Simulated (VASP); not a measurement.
# Si3Ge (P6/mmm) in VASP: notebook, part 2 of 2

VASP 6.6.1. Earlier steps stand in the parts before.

### 5 Single point, PBE0(alpha)

Contents of POSCAR:

```
Si3Ge
1.0
    2.7150000000      0.0000000000      0.0000000000
   -1.3575000000      2.3512600000      0.0000000000
    0.0000000000      0.0000000000     10.1106100000
Si Ge
3 1
Direct
    0.0000000000      0.0000000000      0.5000000000
    0.0000000000      0.0000000000      0.7435600000
    0.0000000000      0.0000000000      0.2564400000
    0.0000000000      0.0000000000      0.0000000000
```

Contents of INCAR.step1:

```
PREC = Accurate
ENCUT = 520
EDIFF = 1E-5
ISMEAR = -1
SIGMA = 0.05
LREAL = False
LASPH = True
NELM = 60
ALGO = Normal
ISIF = 2
LWAVE = True
LCHARG = False
GGA = PE
```

Contents of INCAR.step2:

```
PREC = Accurate
ENCUT = 520
EDIFF = 1E-6
ISMEAR = -1
SIGMA = 0.05
LREAL = False
LASPH = True
NELM = 60
ALGO = Normal
ISIF = 2
LWAVE = False
LCHARG = False
GGA = PE
LHFCALC = True
AEXX = 0.2
PRECFOCK = Fast
HFRCUT = -1
ISTART = 1
```

Contents of KPOINTS:

```
Automatic mesh
0
Gamma
  6 6 2
```

Potentials or basis: VASP PAW PBE potentials, release 64 (Si, Ge_d).

Run with:

```console
$ cat potpaw_PBE.64/Si/POTCAR potpaw_PBE.64/Ge_d/POTCAR > POTCAR
$ cp INCAR.step1 INCAR
$ mpirun -np 1 vasp_std > vasp.out
$ cp INCAR.step2 INCAR
$ mpirun -np 1 vasp_std > vasp.out
```

OUTCAR:

```text
PREC = Accurate
   ENCUT = 520
   EDIFF = 1E-6
   ISMEAR = -1
   LREAL = False
   LASPH = True
   NELM = 60
   ISIF = 2
   GGA = PE
   LHFCALC = True
   AEXX = 0.2
   PRECFOCK = Fast
   ISTART = 1

 ion  position               nearest neighbor table
   1  0.000  0.000  0.500-   2 2.46   3 2.46
   2  0.000  0.000  0.744-   1 2.46   4 2.59
   3  0.000  0.000  0.256-   1 2.46   4 2.59
   4  0.000  0.000  0.000-   2 2.59   3 2.59

  LATTYP: Found a hexagonal cell.
 ALAT       =     2.7150000000
 C/A-ratio  =     3.7239815838

  Lattice vectors:

 A1 = (   2.7150000000,   0.0000000000,   0.0000000000)
 A2 = (  -1.3575000000,   2.3512600000,   0.0000000000)
 A3 = (   0.0000000000,   0.0000000000,  10.1106100000)

Analysis of symmetry for initial positions (statically):
=====================================================================
 Subroutine PRICEL returns:
 Original cell was already a primitive cell.

 Routine SETGRP: Setting up the symmetry group for a
 hexagonal supercell.

 Subroutine GETGRP returns: Found 24 space group operations
 (whereof 24 operations were pure point group operations)
 out of a pool of 24 trial point group operations.

The static configuration has the point symmetry D_6h.

Analysis of symmetry for dynamics (positions and initial velocities):
=====================================================================
 Subroutine PRICEL returns:
 Original cell was already a primitive cell.

 Routine SETGRP: Setting up the symmetry group for a
 hexagonal supercell.

 Subroutine GETGRP returns: Found 24 space group operations
 (whereof 24 operations were pure point group operations)
[... 118 lines left out ...]
  Thomas-Fermi vector in A             =   2.344655
   LORBIT       =      0    0 simple, 1 ext, 2 COOP (PROOUT), +10 PAW based schemes
   GGA     = PE    functional components
   LHFCALC =     T    Hartree Fock is set to
   PRECFOCK=fast      Normal, Fast or Accurate (Low or Medium for compatibility)
   ENCUT4O =  -1.0   cutoff for four orbital integrals eV
   NKREDX  =     1    reduce k-point grid by
   NKREDY  =     1    reduce k-point grid by
   NKREDZ  =     1    reduce k-point grid by
   AEXX    =    0.2000 exact exchange contribution
   HFSCREEN=    0.0000 screening length (either q_TF or 0.3 A-1)
   HFSCREENC=   0.0000 screening length for correlation (either q_TF or 0.3 A-1)
   ENCUTFOCK=  -1.0 apply spherical cutoff to Coloumb kernel
   IVDW    =     0    specifies the selected vdW correction
   LEPSILON=     F    determine dielectric tensor
   LRPA    =     F    only Hartree local field effects (RPA)
 non-spin polarized calculation
  energy-cutoff  :      520.00
  volume of cell :       64.54
 maximum number of plane-waves:      1761
  NGX = 12; NGY = 12; NGZ = 48

 number of electron      25.9999986 magnetization

 Free energy of the ion-electron system (eV)
  ---------------------------------------------------
  ext. energy  EPLUGINS =         0.00000000
  ---------------------------------------------------
  free energy    TOTEN  =       -22.97832844 eV

  energy without entropy =      -22.96468803  energy(sigma->0) =      -22.97150823

 E-fermi :   8.8614     XC(G=0):  -9.1581

 val. band max:        8.8335158407   @ k =   0.3333   0.1667   0.5000
 cond. band min:       9.0440919055   @ k =   0.1667   0.1667   0.0000
 fundamental gap:      0.2105760648
 Fermi energy:         8.8613582843

 k-point     1 :       0.0000    0.0000    0.0000
  band No.  band energies     occupation
      1     -19.5101      2.00000
      2     -19.5101      2.00000
      3     -19.4903      2.00000
      4     -19.3314      2.00000
      5     -19.3314      2.00000
      6      -6.9384      2.00000
[... 257 lines left out ...]
      4     -19.4071      2.00000
      5     -19.3502      2.00000
      6       1.4267      2.00000
[... 9 lines left out ...]
     16       6.6063      2.00000
     17       6.6063      2.00000

------------------------ aborting loop because EDIFF is reached ----------------------------------------

  FORCE on cell =-STRESS in cart. coord.  units (eV):
  Direction    XX          YY          ZZ          XY          YZ          ZX
  --------------------------------------------------------------------------------------
  -------------------------------------------------------------------------------------
  Total       -2.8544328     -2.8544353      1.2087620      0.0000000     -0.0000000      0.0000000
  in kB      -70.8569664    -70.8570284     30.0056839      0.0000000     -0.0000000      0.0000000
  external PRESSURE =     -37.2361036 kB  Pullay stress =       0.0000000 kB

 VOLUME and BASIS-vectors are now :
 -----------------------------------------------------------------------------
  energy-cutoff  :      520.00
  volume of cell :       64.54
      direct lattice vectors                 reciprocal lattice vectors
     2.715000000  0.000000000  0.000000000     0.368324125  0.212651940  0.000000000
    -1.357500000  2.351260000  0.000000000     0.000000000  0.425303880  0.000000000
     0.000000000  0.000000000 10.110610000     0.000000000  0.000000000  0.098906001

 POSITION                                       TOTAL-FORCE (eV/Angst)
 -----------------------------------------------------------------------------------
      0.00000      0.00000      5.05530        -0.000000      0.000000      0.000000
      0.00000      0.00000      7.51785        -0.000000      0.000000     -0.369328
      0.00000      0.00000      2.59276         0.000000     -0.000000      0.369328
      0.00000      0.00000      0.00000         0.000000      0.000000      0.000000
 -----------------------------------------------------------------------------------
    total drift:                                0.000000     -0.000001      0.000000

  FREE ENERGIE OF THE ION-ELECTRON SYSTEM (eV)
  ---------------------------------------------------
  free  energy   TOTEN  =       -22.9783284357 eV

  energy  without entropy=      -22.9646880313  energy(sigma->0) =      -22.97150823
```

OUTCAR.step1:

```text
PREC = Accurate
   ENCUT = 520
   EDIFF = 1E-5
   ISMEAR = -1
   LREAL = False
   LASPH = True
[... 496 lines left out ...]
      0.00000      0.00000      7.51785        -0.000000     -0.000000     -0.214240
      0.00000      0.00000      2.59276         0.000000      0.000000      0.214240
      0.00000      0.00000      0.00000         0.000000      0.000000      0.000000
 -----------------------------------------------------------------------------------
    total drift:                               -0.000000      0.000000     -0.000000

  FREE ENERGIE OF THE ION-ELECTRON SYSTEM (eV)
  ---------------------------------------------------
  free  energy   TOTEN  =       -19.1330517926 eV

  energy  without entropy=      -19.1002232225  energy(sigma->0) =      -19.11663751
```

OSZICAR.step1:

```text
N       E                     dE             d eps       ncg     rms          rms(c)
DAV:   1     0.131422505472E+03    0.13142E+03   -0.12570E+04   518   0.266E+03
DAV:   2    -0.416971708901E+01   -0.13559E+03   -0.13263E+03   508   0.501E+02
DAV:   3    -0.187667246207E+02   -0.14597E+02   -0.14273E+02   658   0.106E+02
DAV:   4    -0.191900706484E+02   -0.42335E+00   -0.40692E+00   617   0.169E+01
DAV:   5    -0.192081055971E+02   -0.18035E-01   -0.17643E-01   685   0.288E+00    0.485E+00
DAV:   6    -0.191531123543E+02    0.54993E-01   -0.60262E-01   711   0.501E+00    0.284E+00
DAV:   7    -0.191407616903E+02    0.12351E-01   -0.21700E-01   718   0.213E+00    0.140E+00
DAV:   8    -0.191322253197E+02    0.85364E-02   -0.68532E-02   685   0.143E+00    0.265E-01
DAV:   9    -0.191329577614E+02   -0.73244E-03   -0.91087E-03   610   0.469E-01    0.233E-01
DAV:  10    -0.191330108106E+02   -0.53049E-04   -0.89070E-04   661   0.136E-01    0.156E-01
DAV:  11    -0.191330518755E+02   -0.41065E-04   -0.28537E-04   566   0.885E-02    0.207E-02
DAV:  12    -0.191330517926E+02    0.82891E-07   -0.21320E-05   405   0.198E-02
   1 F= -.19133052E+02 E0= -.19116638E+02  d E =-.328286E-01
```

Wall time 20 min (1 thread of Intel Xeon Platinum 8259CL at 2.50GHz (Skylake/Cascade Lake), shared host); peak memory 0.19 GiB.

What came out:

- Free energy: -22.9783 eV
- Pressure: -3.7 GPa
- Largest force: 0.369 eV/Å

Forces in eV/Å, atoms in the order of the input:
```
Si   0.000  0.000  0.000
Si   0.000  0.000 -0.369
Si   0.000  0.000  0.369
Ge   0.000  0.000  0.000
```

Stress tensor (GPa, compression positive):
```
-7.09  0.00  0.00
 0.00 -7.09  0.00
 0.00  0.00  3.00
```

Levels at points of the mesh, in eV from the Fermi level:
```tsv
k point	band 9	band 10	band 11	band 12	band 13	band 14	band 15	band 16	band 17
(0.00, 0.00, 0.00)	-10.63	-8.23	-1.74	-1.55	8.29	8.71	9.99	9.99	11.15
(0.50, 0.00, 0.00)	-7.54	-6.48	-6.23	-3.67	-3.10	-3.05	2.20	4.24	4.39
(0.00, 0.00, 0.50)	-12.10	-5.81	-5.66	3.18	3.91	10.14	10.14	10.55	10.55
(0.50, 0.00, 0.50)	-7.39	-6.16	-5.55	-5.00	-4.56	0.29	0.84	3.63	4.37
```

Caveat: the k mesh is coarse (spacing up to 0.45 Å⁻¹), so the values aren't converged, least of all with exact exchange; the bands computed are all filled at some k points, so no gap is given; the PAW data sets were made with another functional, which shifts forces and pressure a little.

### 6 Single point, PBE0(alpha)

POSCAR is that of step 5.

INCAR.step1 is that of step 5.

INCAR.step2: that of step 5 with these lines changed.

```diff
@@ -14,3 +14,3 @@
 LHFCALC = True
-AEXX = 0.2
+AEXX = 0.25
 PRECFOCK = Fast
```

KPOINTS is that of step 5.

Potentials or basis: VASP PAW PBE potentials, release 64 (Si, Ge_d).

Run with:

```console
$ cat potpaw_PBE.64/Si/POTCAR potpaw_PBE.64/Ge_d/POTCAR > POTCAR
$ cp INCAR.step1 INCAR
$ mpirun -np 1 vasp_std > vasp.out
$ cp INCAR.step2 INCAR
$ mpirun -np 1 vasp_std > vasp.out
```

OUTCAR:

```text
PREC = Accurate
   ENCUT = 520
   EDIFF = 1E-6
   ISMEAR = -1
   LREAL = False
   LASPH = True
   NELM = 60
   ISIF = 2
   GGA = PE
   LHFCALC = True
   AEXX = 0.25
   PRECFOCK = Fast
   ISTART = 1

 ion  position               nearest neighbor table
   1  0.000  0.000  0.500-   2 2.46   3 2.46
   2  0.000  0.000  0.744-   1 2.46   4 2.59
   3  0.000  0.000  0.256-   1 2.46   4 2.59
   4  0.000  0.000  0.000-   2 2.59   3 2.59

  LATTYP: Found a hexagonal cell.
 ALAT       =     2.7150000000
 C/A-ratio  =     3.7239815838

  Lattice vectors:

 A1 = (   2.7150000000,   0.0000000000,   0.0000000000)
 A2 = (  -1.3575000000,   2.3512600000,   0.0000000000)
 A3 = (   0.0000000000,   0.0000000000,  10.1106100000)

Analysis of symmetry for initial positions (statically):
=====================================================================
 Subroutine PRICEL returns:
 Original cell was already a primitive cell.

 Routine SETGRP: Setting up the symmetry group for a
 hexagonal supercell.

 Subroutine GETGRP returns: Found 24 space group operations
 (whereof 24 operations were pure point group operations)
 out of a pool of 24 trial point group operations.

The static configuration has the point symmetry D_6h.

Analysis of symmetry for dynamics (positions and initial velocities):
=====================================================================
 Subroutine PRICEL returns:
 Original cell was already a primitive cell.

 Routine SETGRP: Setting up the symmetry group for a
 hexagonal supercell.

 Subroutine GETGRP returns: Found 24 space group operations
 (whereof 24 operations were pure point group operations)
 out of a pool of 24 trial point group operations.
[... 117 lines left out ...]
  Thomas-Fermi vector in A             =   2.344655
   LORBIT       =      0    0 simple, 1 ext, 2 COOP (PROOUT), +10 PAW based schemes
   GGA     = PE    functional components
   LHFCALC =     T    Hartree Fock is set to
   PRECFOCK=fast      Normal, Fast or Accurate (Low or Medium for compatibility)
   ENCUT4O =  -1.0   cutoff for four orbital integrals eV
   NKREDX  =     1    reduce k-point grid by
   NKREDY  =     1    reduce k-point grid by
   NKREDZ  =     1    reduce k-point grid by
   AEXX    =    0.2500 exact exchange contribution
   HFSCREEN=    0.0000 screening length (either q_TF or 0.3 A-1)
   HFSCREENC=   0.0000 screening length for correlation (either q_TF or 0.3 A-1)
   ENCUTFOCK=  -1.0 apply spherical cutoff to Coloumb kernel
   IVDW    =     0    specifies the selected vdW correction
   LEPSILON=     F    determine dielectric tensor
   LRPA    =     F    only Hartree local field effects (RPA)
 non-spin polarized calculation
  energy-cutoff  :      520.00
  volume of cell :       64.54
 maximum number of plane-waves:      1761
  NGX = 12; NGY = 12; NGZ = 48

 number of electron      25.9999986 magnetization

 Free energy of the ion-electron system (eV)
  ---------------------------------------------------
  ext. energy  EPLUGINS =         0.00000000
  ---------------------------------------------------
  free energy    TOTEN  =       -23.96316482 eV

  energy without entropy =      -23.95158482  energy(sigma->0) =      -23.95737482

 E-fermi :   8.8509     XC(G=0):  -8.6902

 val. band max:        8.8180220619   @ k =   0.3333   0.1667   0.5000
 cond. band min:       9.0894020680   @ k =   0.1667   0.1667   0.0000
 fundamental gap:      0.2713800061
 Fermi energy:         8.8509204053

 k-point     1 :       0.0000    0.0000    0.0000
  band No.  band energies     occupation
      1     -20.2971      2.00000
      2     -20.2971      2.00000
      3     -20.2763      2.00000
      4     -20.1172      2.00000
      5     -20.1172      2.00000
      6      -7.3585      2.00000
[... 257 lines left out ...]
      4     -20.1926      2.00000
      5     -20.1369      2.00000
      6       1.1941      2.00000
[... 9 lines left out ...]
     16       6.4827      2.00000
     17       6.4827      2.00000

------------------------ aborting loop because EDIFF is reached ----------------------------------------

  FORCE on cell =-STRESS in cart. coord.  units (eV):
  Direction    XX          YY          ZZ          XY          YZ          ZX
  --------------------------------------------------------------------------------------
  -------------------------------------------------------------------------------------
  Total       -3.1282267     -3.1282294      0.8290582      0.0000000      0.0000000      0.0000000
  in kB      -77.6534852    -77.6535531     20.5801136      0.0000000      0.0000000      0.0000000
  external PRESSURE =     -44.9089749 kB  Pullay stress =       0.0000000 kB

 VOLUME and BASIS-vectors are now :
 -----------------------------------------------------------------------------
  energy-cutoff  :      520.00
  volume of cell :       64.54
      direct lattice vectors                 reciprocal lattice vectors
     2.715000000  0.000000000  0.000000000     0.368324125  0.212651940  0.000000000
    -1.357500000  2.351260000  0.000000000     0.000000000  0.425303880  0.000000000
     0.000000000  0.000000000 10.110610000     0.000000000  0.000000000  0.098906001

 POSITION                                       TOTAL-FORCE (eV/Angst)
 -----------------------------------------------------------------------------------
      0.00000      0.00000      5.05530         0.000000      0.000000      0.000000
      0.00000      0.00000      7.51785        -0.000000      0.000000     -0.384804
      0.00000      0.00000      2.59276        -0.000000     -0.000000      0.384804
      0.00000      0.00000      0.00000         0.000000      0.000000      0.000000
 -----------------------------------------------------------------------------------
    total drift:                                0.000001      0.000001      0.000000

  FREE ENERGIE OF THE ION-ELECTRON SYSTEM (eV)
  ---------------------------------------------------
  free  energy   TOTEN  =       -23.9631648160 eV

  energy  without entropy=      -23.9515848178  energy(sigma->0) =      -23.95737482
```

OSZICAR.step1:

```text
N       E                     dE             d eps       ncg     rms          rms(c)
DAV:   1     0.131422505472E+03    0.13142E+03   -0.12570E+04   518   0.266E+03
DAV:   2    -0.416971708901E+01   -0.13559E+03   -0.13263E+03   508   0.501E+02
DAV:   3    -0.187667246207E+02   -0.14597E+02   -0.14273E+02   658   0.106E+02
DAV:   4    -0.191900706484E+02   -0.42335E+00   -0.40692E+00   617   0.169E+01
DAV:   5    -0.192081055971E+02   -0.18035E-01   -0.17643E-01   685   0.288E+00    0.485E+00
DAV:   6    -0.191531123543E+02    0.54993E-01   -0.60262E-01   711   0.501E+00    0.284E+00
DAV:   7    -0.191407616903E+02    0.12351E-01   -0.21700E-01   718   0.213E+00    0.140E+00
DAV:   8    -0.191322253197E+02    0.85364E-02   -0.68532E-02   685   0.143E+00    0.265E-01
DAV:   9    -0.191329577614E+02   -0.73244E-03   -0.91087E-03   610   0.469E-01    0.233E-01
DAV:  10    -0.191330108106E+02   -0.53049E-04   -0.89070E-04   661   0.136E-01    0.156E-01
DAV:  11    -0.191330518755E+02   -0.41065E-04   -0.28537E-04   566   0.885E-02    0.207E-02
DAV:  12    -0.191330517926E+02    0.82891E-07   -0.21320E-05   405   0.198E-02
   1 F= -.19133052E+02 E0= -.19116638E+02  d E =-.328286E-01
```

It took 18 min on 1 thread of Intel Xeon Platinum 8259CL at 2.50GHz (Skylake/Cascade Lake), shared host; peak memory 0.19 GiB.

Results:

| Quantity | Value |
| --- | --- |
| Free energy | -23.9632 eV |
| Pressure | -4.5 GPa |
| Largest force | 0.385 eV/Å |

Forces on the atoms (eV/Å):
```
Si   0.000  0.000  0.000
Si   0.000  0.000 -0.385
Si   0.000  0.000  0.385
Ge   0.000  0.000  0.000
```

Caveat: the k mesh is coarse (spacing up to 0.45 Å⁻¹), so the values aren't converged, least of all with exact exchange; the bands computed are all filled at some k points, so no gap is given; the PAW data sets were made with another functional, which shifts forces and pressure a little.

### 7 For comparison

An earlier run on the cell as given: functional PBE; potentials or basis VASP PAW PBE potentials, release 64 (Si, Ge_d); cutoff 520 eV; k mesh 11 × 11 × 3; occupations fermi-dirac, width 0.05 eV; no spin polarisation.

- Pressure: 0.4 GPa
- Largest force: 0.012 eV/Å
- Band gap on the k mesh: none (metal or under the smearing width)

### 8 The runs side by side

```tsv
level	k mesh	share of exact exchange	grid for exact exchange (PRECFOCK)	exchange at q = 0	mesh quality	pressure (GPa)	largest force (eV/Å)
PBE0(alpha)	6 × 6 × 2	0.05	Fast	truncated	coarse	-0.9	0.22
PBE0(alpha)	6 × 6 × 2	0.1	Fast	truncated	coarse	-1.6	0.23
PBE0(alpha)	6 × 6 × 2	0.15	Fast	truncated	coarse	-2.7	0.31
PBE0(alpha)	6 × 6 × 2	0.2	Fast	truncated	coarse	-3.7	0.37
PBE0(alpha)	6 × 6 × 2	0.25	Fast	truncated	coarse	-4.5	0.38
PBE	11 × 11 × 3	-	-	-	not flagged	0.4	0.01
```

Alike in all rows: task single point; potentials or basis VASP PAW PBE potentials, release 64 (Si, Ge_d); no spin polarisation; cell as given; cutoff (eV) 520; smearing fermi-dirac 0.05 eV.

Caveats: some runs use coarse meshes; the bands computed are all filled at some k points, so no gap is given (some runs); the PAW data sets were made with another functional, which shifts forces and pressure a little (some runs).

Absolute energies hang on the potentials; compare differences alone.

Checking the settings:

There is a warning in the output of some of the VASP runs behind these results:

```
Your highest band is occupied at some k-points! Unless you are
performing a calculation for an insulator or semiconductor, without
unoccupied bands, you have included TOO FEW BANDS!! Please increase
the parameter NBANDS in file INCAR to ensure that the highest band
is unoccupied at all k-points. It is always recommended to include
a few unoccupied bands to accelerate the convergence of
molecular-dynamics runs (even for insulators or semiconductors),
since the presence of unoccupied bands improves wavefunction
prediction and helps to suppress 'band-crossings'.
```

With so few bands the highest one wasn't always empty. A run without an empty band can't tell whether further states should be occupied, and if they should, its results are off.

Each run in the table below was done again with the change shown and all else as before. The warning no longer appears. No other runs are compared here.

| run | change | quantity | first run | second run |
| --- | --- | --- | --- | --- |
| step 6: Si3Ge, PBE0(alpha), 6×6×2 mesh, AEXX 0.25 | NBANDS default → 24 | largest force on an atom, counting any that are held fixed (eV/Å) | 0.385 | 0.004 |
| step 5: Si3Ge, PBE0(alpha), 6×6×2 mesh, AEXX 0.2 | NBANDS default → 24 | pressure (GPa) | -3.72 | -1.93 |
| Si3Ge, PBE0(alpha), 6×6×2 mesh, AEXX 0.15; its input isn't in this part, but step 8 uses its results | NBANDS default → 24 | pressure (GPa) | -2.71 | -1.11 |
| Si3Ge, PBE0(alpha), 6×6×2 mesh, AEXX 0.1; its input isn't in this part, but step 8 uses its results | NBANDS default → 24 | pressure (GPa) | -1.61 | -0.42 |
| Si3Ge, PBE0(alpha), 6×6×2 mesh, AEXX 0.05; its input isn't in this part, but step 8 uses its results | NBANDS default → 24 | pressure (GPa) | -0.93 | 0.17 |

As far as this setting goes, the second runs' values are the better ones. The other settings and the input cells are as before, and weren't tested. What the text above works out from the first values needs another look.

All runs used VASP 6.6.1, the later ones in a build with local bug fixes that don't change this comparison. The second runs took 12 min to 18 min each on one core of an Intel Xeon, on a shared host.
